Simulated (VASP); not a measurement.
Runs of VASP 6.6.1 on MgO. The structure is that of space group Cmcm (No. 63), or close to it. The cells are those of the table. 

| task | potentials or basis | cell | cutoff (eV) | second run | gap on the mesh (eV) | pressure (GPa) | largest force (eV/Å) |
| --- | --- | --- | --- | --- | --- | --- | --- |
| single point | VASP PAW PBE potentials, release 64 (Mg, O) | a = 4.348, b = 4.348, c = 3.073 Å, angles 90.0, 90.0, 138.4°, 4 atoms | 520 | - | 0.27 | (b) | 8.66 |
| relaxation of cell and atoms | VASP PAW PBE potentials, release 64 (Mg, O) | relaxed from a = 4.348, b = 4.348, c = 3.073 Å, angles 90.0, 90.0, 138.4°, 4 atoms | 600 | - | (a) | 0.0 | 0.02 |
| single point | VASP PAW PBE potentials, release 64 (Mg, O) | a = 5.818, b = 5.818, c = 2.915 Å, angles 90.0, 90.0, 151.3°, 4 atoms | 520 | - | 2.99 | -0.4 | 0.01 |
| single point | VASP PAW PBE potentials, release 64 (Mg_sv, O) | a = 5.818, b = 5.818, c = 2.915 Å, angles 90.0, 90.0, 151.3°, 4 atoms | 600 | valence_matched | 3.01 | 0.1 | (c) |

Alike in all rows: level PBE; no spin polarisation; k mesh 6 × 6 × 6; smearing gaussian 0.1 eV.

**Question.** Fill in the values left out.

**Answer.** (a) 3.15; (b) 17.4; (c) 0.04.

Caveats: forces of over 1 eV/Å act on the atoms, so gaps and moduli don't describe the material at rest (some runs); the cutoff is under 1.25 times the usual one of these potentials, so pressure, stress and relaxed cells hold a basis-set (Pulay) error (some runs).

A k mesh can miss the band edges.

The runs don't all hold the same shells in valence.

Follow-up:

There is a fault in the input of one of the VASP runs behind these results (MgO, PBE, 6×6×6 mesh, Mg_sv). ENCUT = 600 eV leaves little margin over the default cutoff (ENMAX) of the Mg_sv potential. An incomplete basis shows most in the stress, where it acts as a false pressure (Pulay stress), and so also in a relaxed cell. The usual choice for stresses is about 1.3 times the largest ENMAX.

So the calculation was run again with this line in the INCAR, all else as before:

```
ENCUT = 650
```

|  | first run | second run |
| --- | --- | --- |
| pressure (GPa) | 0.06 | -0.25 |
| gap on the k mesh (eV) | 3.01 | 3.01 |

With the change the pressure falls by 0.31 GPa. As far as this setting goes, the second run's values are the better ones. The other settings and the input cell are as before, and weren't tested.

Both runs used VASP 6.6.1, the later one in a build with local bug fixes that don't change this comparison. The second took 59 s on one core of an Intel Xeon 6975P-C, on a shared host.

The runs were started with:

```sh
mpirun -np 1 vasp_std > vasp.out
```
